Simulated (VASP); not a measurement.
# GW on BiTeI: a test of the settings, part 2 of 3

Aim: test the GW correction to the gap of BiTeI. The starting structure is a cell with measured lattice constants from the literature and the atomic positions of a computed structure of the Materials Project. Cell and atoms stay as given.

VASP 6.6.1.

Results so far: G0W0 (response cutoff 100 eV, 3×3×2 mesh) 2.73 eV; G0W0 (response cutoff 160 eV, 3×3×2 mesh) 2.74 eV.

## Step 4: G0W0 (response cutoff 240 eV, 3×3×2 mesh)

Level of this step: G0W0 on LDA; plane waves and PAW (Bi_d_GW, I_GW, Te_GW) (VASP).

It reads the orbitals and their derivatives (WAVECAR and WAVEDER) of a run with the empty bands, which follows a ground-state run; neither is shown.

INCAR reads:

```
SYSTEM = BiTeI
PREC = Accurate
ENCUT = 300
ISMEAR = 0
SIGMA = 0.01
LREAL = .FALSE.
GGA = CA
NBANDS = 944
ALGO = EVGW0
NELMGW = 1
ENCUTGW = 240
NOMEGA = 40
PRECFOCK = Fast
NBANDSGW = 24
LWAVE = .FALSE.
LCHARG = .FALSE.
```

POSCAR reads:

```
BiTeI
1.0
    4.3391000738      0.0000000000      0.0000000000
   -2.1695500369      3.7577708935      0.0000000000
    0.0000000000      0.0000000000      6.8540000000
Bi I Te
1 1 1
Direct
    0.0000000000      0.0000000000      0.9213350900
    0.3333333333      0.6666666667      0.2110858600
    0.6666666667      0.3333333333      0.6868790400
```

KPOINTS reads:

```
Automatic mesh
0
Gamma
3 3 2
0 0 0
```

Potentials, in the order of the species: Bi_d_GW, I_GW and Te_GW (LDA family, release 64).

The run is started by

```bash
$ mpirun -np 4 vasp_std
```

Log:

```text
[banner, memory and clock lines left out]
running    4 mpi-ranks, on    1 nodes
[...]
|                                                                             |
|           W    W    AA    RRRRR   N    N  II  N    N   GGGG   !!!           |
|           W    W   A  A   R    R  NN   N  II  NN   N  G    G  !!!           |
|           W    W  A    A  R    R  N N  N  II  N N  N  G       !!!           |
|           W WW W  AAAAAA  RRRRR   N  N N  II  N  N N  G  GGG   !            |
|           WW  WW  A    A  R   R   N   NN  II  N   NN  G    G                |
|           W    W  A    A  R    R  N    N  II  N    N   GGGG   !!!           |
|                                                                             |
|     The default for ENCUTGWSOFT is different in this version of VASP.       |
|     please manually set ENCUTGWSOFT =240 in the INCAR file.                 |
|                                                                             |

 LDA part: xc-table for (Slater(with rela. corr.)+CA(PZ))
[...]
total number of BLAS operations       5762.66 Gflops
NQ=   2    0.3333    0.0000    0.0000,
|.........|.........|.........|.........|.........|.........|.........|.........
 performed       2090000 updates of chi_q(r,r)
 total number of BLAS operations      15233.39 Gflops
NQ=   3    0.3333    0.3333    0.0000,
|.........|.........|.........|.........|.........|.........|.........|.........
 performed       3044000 updates of chi_q(r,r)
 total number of BLAS operations      21925.22 Gflops
NQ=   4    0.0000    0.0000    0.5000,
|.........|.........|.........|.........|.........|.........|.........|.........
 performed       3817000 updates of chi_q(r,r)
 total number of BLAS operations      27557.25 Gflops
NQ=   5    0.3333    0.0000    0.5000,
|.........|.........|.........|.........|.........|.........|.........|.........
 performed       5134000 updates of chi_q(r,r)
 total number of BLAS operations      36868.81 Gflops
NQ=   6    0.3333    0.3333    0.5000,
|.........|.........|.........|.........|.........|.........|.........|.........
 performed       6088000 updates of chi_q(r,r)
 total number of BLAS operations      43820.50 Gflops
 resolving degeneracies of screened two electron integrals

 calculate QP shifts <psi_nk| G(iteration)W_0 |psi_nk>: iteration 1
 entering main loop
[key lines of the parts left out:]
E-fermi :   3.7023
```

Elapsed: 6.3 min, on 4 MPI ranks of AMD EPYC 9R45, shared host; peak memory 4 GiB; 25 min of CPU time.

Parts of OUTCAR (step 4):

```text
 QP shifts <psi_nk| G(iteration)W_0 |psi_nk>: iteration 1
 for sc-GW calculations column KS-energies equals QP-energies in previous step
 and V_xc(KS)=  KS-energies - (<T + V_ion + V_H > + <T+V_H+V_ion>^1  + <V_x>^1)
 k-point   1 :       0.0000    0.0000    0.0000
  band No.  KS-energies  QP-energies   sigma(KS)   V_xc(KS)     V^pw_x(r,r')   Z            occupation Imag(sigma)
    ...
     12       1.7414       0.4514     -13.0532     -11.5209     -13.9137       0.8420       2.0000       0.6818
     13       2.3460       1.2202     -12.5624     -11.2235     -13.2052       0.8409       2.0000       0.5841
     14       2.3460       1.2202     -12.5624     -11.2235     -13.2052       0.8409       2.0000       0.5841
     15       2.6145       1.6990     -12.0473     -10.9624     -12.4695       0.8438       2.0000       0.5253
     16       4.5875       5.3267      -9.6596     -10.5266      -6.6859       0.8527       0.0000      -0.5800
     17       5.3892       6.1516     -10.2360     -11.1317      -7.2616       0.8512       0.0000      -0.5942
     18       5.3892       6.1516     -10.2360     -11.1317      -7.2616       0.8512       0.0000      -0.5942
     19       9.1375      10.1797      -7.1291      -8.3311      -3.5239       0.8671       0.0000      -0.8282
    ...

[... 1 part as in an earlier step ...]

[... 2 further parts left out ...]
[key lines of the parts left out:]
E-fermi :   3.7023
```

G0W0 (response cutoff 240 eV, 3×3×2 mesh): the quasiparticle gap on this mesh is 2.737 eV, +1.558 eV from the LDA gap on the same points, with 944 bands.

## Step 5: GW0 with iterated eigenvalues (response cutoff 160 eV, 3×3×2 mesh)

It reads the orbitals and their derivatives (WAVECAR and WAVEDER) of a run with the empty bands, which follows a ground-state run; neither is shown.

Edit INCAR of step 4 so:

```diff
@@ -7,6 +7,6 @@
 GGA = CA
-NBANDS = 944
+NBANDS = 516
 ALGO = EVGW0
-NELMGW = 1
-ENCUTGW = 240
+NELMGW = 4
+ENCUTGW = 160
 NOMEGA = 40
```

POSCAR is that of step 4.

KPOINTS is that of step 4.

The run is started by

```bash
$ mpirun -np 4 vasp_std
```

Log:

```text
[banner, memory and clock lines left out]
running    4 mpi-ranks, on    1 nodes
[...]
[... a notice as in an earlier step ...]

 LDA part: xc-table for (Slater(with rela. corr.)+CA(PZ))
 , standard interpolation
 found WAVECAR, reading the header
 POSCAR, INCAR and KPOINTS ok, starting setup
[...]
reading WAVECAR
 the WAVECAR file was read successfully
 initial charge from wavefunction
 available memory per node:     64.64 GB, setting MAXMEM to     66190

 The Fermi energy was updated, please check that it is located mid-gap
 values below the HOMO (VB) or above the LUMO (CB) will cause erroneous energies
 E-fermi :   3.7023

 calculate exact exchange contribution
 the WAVEDER file was read successfully
 [... a notice as in an earlier step ...]

energies w=
    0.000    0.000    2.635    0.000    5.255    0.000    7.848    0.000
   10.401    0.000   12.908    0.000   15.364    0.000   17.767    0.000
   20.118    0.000   22.422    0.000   24.684    0.000   26.913    0.000
[...]
total number of BLAS operations        966.95 Gflops
NQ=   2    0.3333    0.0000    0.0000,
|.........|.........|.........|.........|.........|.........|.........|.........
 performed       1135000 updates of chi_q(r,r)
 total number of BLAS operations       2492.84 Gflops
NQ=   3    0.3333    0.3333    0.0000,
|.........|.........|.........|.........|.........|.........|.........|.........
 performed       1653000 updates of chi_q(r,r)
 total number of BLAS operations       3496.38 Gflops
NQ=   4    0.0000    0.0000    0.5000,
|.........|.........|.........|.........|.........|.........|.........|.........
 performed       2072000 updates of chi_q(r,r)
 total number of BLAS operations       4396.12 Gflops
NQ=   5    0.3333    0.0000    0.5000,
|.........|.........|.........|.........|.........|.........|.........|.........
 performed       2788000 updates of chi_q(r,r)
 total number of BLAS operations       5969.69 Gflops
NQ=   6    0.3333    0.3333    0.5000,
|.........|.........|.........|.........|.........|.........|.........|.........
 performed       3306000 updates of chi_q(r,r)
 total number of BLAS operations       7048.01 Gflops
 resolving degeneracies of screened two electron integrals

 calculate QP shifts <psi_nk| G(iteration)W_0 |psi_nk>: iteration 4
 entering main loop
```

The job ended after 6.2 min (4 MPI ranks; peak memory 1.7 GiB).

OUTCAR, selected parts (step 5):

```text
 QP shifts <psi_nk| G(iteration)W_0 |psi_nk>: iteration 2
 k-point   1 :       0.0000    0.0000    0.0000
  band No. old QP-enery  QP-energies   sigma(KS)   T+V_ion+V_H  V^pw_x(r,r')   Z            occupation Imag(sigma)
    ...
     12       0.5454       0.4143     -12.8717      13.2624     -13.9137       0.8475       2.0000       0.7075
     13       1.3062       1.1941     -12.3960      13.5695     -13.2052       0.8449       2.0000       0.6056
     14       1.3062       1.1941     -12.3960      13.5695     -13.2052       0.8449       2.0000       0.6056
     15       1.7850       1.6978     -11.8946      13.5768     -12.4695       0.8489       2.0000       0.5424
     16       5.4065       5.4408      -9.6676      15.1141      -6.6859       0.8562       0.0000      -0.6174
     17       6.2354       6.2612     -10.2553      16.5208      -7.2616       0.8544       0.0000      -0.6361
     18       6.2354       6.2612     -10.2553      16.5208      -7.2616       0.8544       0.0000      -0.6361
     19      10.2292      10.3063      -7.1504      17.4686      -3.5239       0.8665       0.0000      -0.8561
    ...

 QP shifts <psi_nk| G(iteration)W_0 |psi_nk>: iteration 3
 k-point   1 :       0.0000    0.0000    0.0000
  band No. old QP-enery  QP-energies   sigma(KS)   T+V_ion+V_H  V^pw_x(r,r')   Z            occupation Imag(sigma)
    ...
     12       0.4143       0.3991     -12.8661      13.2624     -13.9137       0.8478       2.0000       0.7094
     13       1.1941       1.1805     -12.3915      13.5695     -13.2052       0.8452       2.0000       0.6066
     14       1.1941       1.1805     -12.3915      13.5695     -13.2052       0.8452       2.0000       0.6066
     15       1.6978       1.6870     -11.8918      13.5768     -12.4695       0.8493       2.0000       0.5427
     16       5.4408       5.4396      -9.6747      15.1141      -6.6859       0.8566       0.0000      -0.6198
     17       6.2612       6.2588     -10.2624      16.5208      -7.2616       0.8547       0.0000      -0.6385
     18       6.2612       6.2588     -10.2624      16.5208      -7.2616       0.8547       0.0000      -0.6385
     19      10.3063      10.3106      -7.1573      17.4686      -3.5239       0.8667       0.0000      -0.8590
    ...

 QP shifts <psi_nk| G(iteration)W_0 |psi_nk>: iteration 4
 k-point   1 :       0.0000    0.0000    0.0000
  band No. old QP-enery  QP-energies   sigma(KS)   T+V_ion+V_H  V^pw_x(r,r')   Z            occupation Imag(sigma)
    ...
     12       0.3991       0.3972     -12.8655      13.2624     -13.9137       0.8478       2.0000       0.7096
     13       1.1805       1.1788     -12.3910      13.5695     -13.2052       0.8453       2.0000       0.6067
     14       1.1805       1.1788     -12.3910      13.5695     -13.2052       0.8453       2.0000       0.6067
     15       1.6870       1.6855     -11.8916      13.5768     -12.4695       0.8493       2.0000       0.5427
     16       5.4396       5.4390      -9.6752      15.1141      -6.6859       0.8567       0.0000      -0.6200
     17       6.2588       6.2581     -10.2629      16.5208      -7.2616       0.8547       0.0000      -0.6386
     18       6.2588       6.2581     -10.2629      16.5208      -7.2616       0.8547       0.0000      -0.6386
     19      10.3106      10.3108      -7.1578      17.4686      -3.5239       0.8667       0.0000      -0.8593
    ...

[... 3 parts as in an earlier step ...]

[... 1 further part left out ...]
[key lines of the parts left out:]
E-fermi :   3.7023
```

GW0 with iterated eigenvalues (response cutoff 160 eV, 3×3×2 mesh): the quasiparticle gap on this mesh is 2.858 eV, +1.678 eV from the LDA gap on the same points, with 516 bands.

## Step 6: G0W0 (response cutoff 100 eV, 4×4×2 mesh)

It reads the orbitals and their derivatives (WAVECAR and WAVEDER) of a run with the empty bands, which follows a ground-state run; neither is shown.

Edit INCAR of step 5 so:

```diff
@@ -7,6 +7,6 @@
 GGA = CA
-NBANDS = 516
+NBANDS = 256
 ALGO = EVGW0
-NELMGW = 4
-ENCUTGW = 160
+NELMGW = 1
+ENCUTGW = 100
 NOMEGA = 40
```

POSCAR is that of step 5.

KPOINTS reads:

```
Automatic mesh
0
Gamma
4 4 2
0 0 0
```

The run is started by

```bash
$ mpirun -np 4 vasp_std
```

Log:

```text
[banner, memory and clock lines left out]
running    4 mpi-ranks, on    1 nodes
[...]
[... a notice as in an earlier step ...]

 LDA part: xc-table for (Slater(with rela. corr.)+CA(PZ))
 , standard interpolation
 found WAVECAR, reading the header
 POSCAR, INCAR and KPOINTS ok, starting setup
[...]
reading WAVECAR
 the WAVECAR file was read successfully
 initial charge from wavefunction
 available memory per node:     65.71 GB, setting MAXMEM to     67288

 The Fermi energy was updated, please check that it is located mid-gap
 values below the HOMO (VB) or above the LUMO (CB) will cause erroneous energies
 E-fermi :   3.6957

 calculate exact exchange contribution
 the WAVEDER file was read successfully
 [... a notice as in an earlier step ...]

energies w=
    0.000    0.000    2.587    0.000    5.161    0.000    7.708    0.000
   10.218    0.000   12.684    0.000   15.100    0.000   17.465    0.000
   19.781    0.000   22.050    0.000   24.278    0.000   26.472    0.000
[...]
total number of BLAS operations        706.74 Gflops
NQ=   4    0.2500    0.2500    0.0000,
|.........|.........|.........|.........|.........|.........|.........|.........
 performed       1980000 updates of chi_q(r,r)
 total number of BLAS operations       1014.05 Gflops
NQ=   5    0.0000    0.0000    0.5000,
|.........|.........|.........|.........|.........|.........|.........|.........
 performed       2309000 updates of chi_q(r,r)
 total number of BLAS operations       1197.86 Gflops
NQ=   6    0.2500    0.0000    0.5000,
|.........|.........|.........|.........|.........|.........|.........|.........
 performed       2859000 updates of chi_q(r,r)
 total number of BLAS operations       1482.17 Gflops
NQ=   7    0.5000    0.0000    0.5000,
|.........|.........|.........|.........|.........|.........|.........|.........
 performed       3336000 updates of chi_q(r,r)
 total number of BLAS operations       1732.32 Gflops
NQ=   8    0.2500    0.2500    0.5000,
|.........|.........|.........|.........|.........|.........|.........|.........
 performed       3960000 updates of chi_q(r,r)
 total number of BLAS operations       2059.78 Gflops
 resolving degeneracies of screened two electron integrals

 calculate QP shifts <psi_nk| G(iteration)W_0 |psi_nk>: iteration 1
 entering main loop
```

The job ended after 72 s (4 MPI ranks; peak memory 0.91 GiB).

Parts of OUTCAR (step 6):

```text
 QP shifts <psi_nk| G(iteration)W_0 |psi_nk>: iteration 1
 for sc-GW calculations column KS-energies equals QP-energies in previous step
 and V_xc(KS)=  KS-energies - (<T + V_ion + V_H > + <T+V_H+V_ion>^1  + <V_x>^1)
 k-point   1 :       0.0000    0.0000    0.0000
  band No.  KS-energies  QP-energies   sigma(KS)   V_xc(KS)     V^pw_x(r,r')   Z            occupation Imag(sigma)
    ...
     12       1.7397       0.7809     -12.6492     -11.5138     -13.7545       0.8445       2.0000       0.6652
     13       2.3347       1.5197     -12.1931     -11.2268     -13.0579       0.8435       2.0000       0.5656
     14       2.3347       1.5197     -12.1931     -11.2268     -13.0579       0.8435       2.0000       0.5656
     15       2.6113       1.9639     -11.7379     -10.9722     -12.4120       0.8456       2.0000       0.5201
     16       4.5798       5.5199      -9.4294     -10.5316      -6.8569       0.8529       0.0000      -0.5375
     17       5.3731       6.3610      -9.9724     -11.1316      -7.4147       0.8523       0.0000      -0.5568
     18       5.3731       6.3610      -9.9724     -11.1316      -7.4147       0.8523       0.0000      -0.5568
     19       9.1324      10.3321      -6.9502      -8.3331      -3.5449       0.8676       0.0000      -0.8202
    ...

[... 1 part as in an earlier step ...]

[... 2 further parts left out ...]
[key lines of the parts left out:]
E-fermi :   3.6957
```

G0W0 (response cutoff 100 eV, 4×4×2 mesh): the quasiparticle gap on this mesh is 2.635 eV, +1.439 eV from the LDA gap on the same points, with 256 bands.

## Going back to the frequency grid

The log of the run of step 5 flags a fault:

```text
 -----------------------------------------------------------------------------
|                                                                             |
|           W    W    AA    RRRRR   N    N  II  N    N   GGGG   !!!           |
|           W    W   A  A   R    R  NN   N  II  NN   N  G    G  !!!           |
|           W    W  A    A  R    R  N N  N  II  N N  N  G       !!!           |
|           W WW W  AAAAAA  RRRRR   N  N N  II  N  N N  G  GGG   !            |
|           WW  WW  A    A  R   R   N   NN  II  N   NN  G    G                |
|           W    W  A    A  R    R  N    N  II  N    N   GGGG   !!!           |
|                                                                             |
|     Automatic setting of frequency mesh for GW failed. Frequency mesh       |
|     properly not suitable for determining QP energies. Consider             |
|     increasing number of kpoints.                                           |
|                                                                             |
 -----------------------------------------------------------------------------
```

The input set NOMEGA = 40 and nothing else about the grid, which reaches 332 eV with a spacing of 2.55 eV near 10 eV. Its first step, 2.63 eV, is too large beside a starting gap of 1.18 eV. The warning suggests more k points, but the grid itself can be refined on the same mesh. Unless CSHIFT is set, fewer frequencies also mean a wider broadening of the response, and a wide broadening shifts the quasiparticle levels.

The rerun takes more frequencies, sets the end of the grid's dense part (OMEGAMAX), and fixes CSHIFT so that grid and broadening can be tested one at a time. After a fresh ground state and empty bands, the GW step runs with these changes:

```diff
-NOMEGA = 40
+NOMEGA = 384
+MAXMEM = 1400
+OMEGAMAX = 30
+CSHIFT = 0.2
```

MAXMEM only caps each rank's memory. Started by `mpirun -np 12 vasp_std`, it gives these band edges in OUTCAR:

```text
 k-point   4 :       0.0000    0.0000    0.5000
  band No. old QP-enery  QP-energies   sigma(KS)   T+V_ion+V_H  V^pw_x(r,r')   Z            occupation Imag(sigma)
    ...
     15       2.7499       2.7469     -11.4492      14.1951     -12.1086       0.7476       2.0000       0.0259
     16       4.5553       4.5542     -10.3804      14.9343      -6.7891       0.7612       0.0000      -0.0499
```

All runs of the test:

| run | NOMEGA | OMEGAMAX (eV) | CSHIFT (eV) | spacing near 10 eV (eV) | grid warning | gap (eV) | wall time |
| --- | --- | --- | --- | --- | --- | --- | --- |
| first run | 40 | default | default | 2.55 | yes | 2.858 | 6.2 min |
| the same again | 40 | default | default | 2.55 | yes | 2.858 | 6 min |
| test | 192 | 30 | 0.4 | 0.30 | no | 1.822 | 12 min |
| test | 192 | 30 | 0.2 | 0.30 | no | 1.799 | 13 min |
| rerun | 384 | 30 | 0.2 | 0.15 | no | 1.807 | 19 min |

Doubling the grid from 192 to 384 points moves the gap by 8 meV, and the warning is gone. Halving the broadening from 0.4 to 0.2 eV moves it by 23 meV. That leaves about 0.03 eV of doubt from the frequency integration. The first run was on 4 MPI ranks of AMD EPYC 9R45 (Zen 5), shared host. The new runs used another build of VASP 6.6.1, on 12 MPI ranks of AMD EPYC (Zen 4) in a virtual machine, shared host.

Each of these GW runs was repeated in this way:

| run | first gap (eV) | rerun (eV) | change (eV) | NOMEGA | last doubling (eV) | wall time, on various hosts |
| --- | --- | --- | --- | --- | --- | --- |
| G0W0 on LDA, 256 bands, ENCUTGW 100 eV, 3×3×2 mesh | 2.733 | 1.705 | -1.028 | 40 → 384 | -0.001 | 32 s (4 ranks) → 70 s (8 ranks) |
| G0W0 on LDA, 516 bands, ENCUTGW 160 eV, 3×3×2 mesh | 2.738 | 1.716 | -1.022 | 40 → 384 | +0.003 | 97 s (4 ranks) → 3.9 min (12 ranks) |
| evGW0 on LDA, 516 bands, ENCUTGW 160 eV, 3×3×2 mesh (step 5) | 2.858 | 1.807 | -1.051 | 40 → 384 | +0.008 | 6.2 min (4 ranks) → 19 min (12 ranks) |
| G0W0 on LDA, 944 bands, ENCUTGW 240 eV, 3×3×2 mesh (step 4) | 2.737 | 1.709 | -1.029 | 40 → 768 | +0.001 | 6.3 min (4 ranks) → 22 min (16 ranks) |
| G0W0 on LDA, 256 bands, ENCUTGW 100 eV, 4×4×2 mesh (step 6) | 2.635 | 1.706 | -0.929 | 40 → 384 | +0.001 | 72 s (4 ranks) → 9.2 min (8 ranks) |

The coarse grids put every gap too high, by 0.93 to 1.05 eV. The reruns' values replace them. The error isn't the same in every run: differences between these gaps change by up to 0.12 eV, so comparisons between the runs should be read from the reruns too. Anything else that rests on VASP's first quasiparticle levels still carries the first grid's error. The reruns keep the bands, response cutoff and k mesh of the first, so they say nothing about convergence in those.

(Part 2 of 3 ends here.)

[Lines on the potential files, build, host, timing and source positions are cut from VASP's logs without a mark.]

[Logs are printed without paths, hosts, clocks, repeated set-up lines and the standing remarks that a program may print on its own settings, such as how far it seeks lower states.]

[Hosts, paths, dates, database ids (printed as entryN), source tags and the programs' standing remarks are cut or masked in the printed files.]
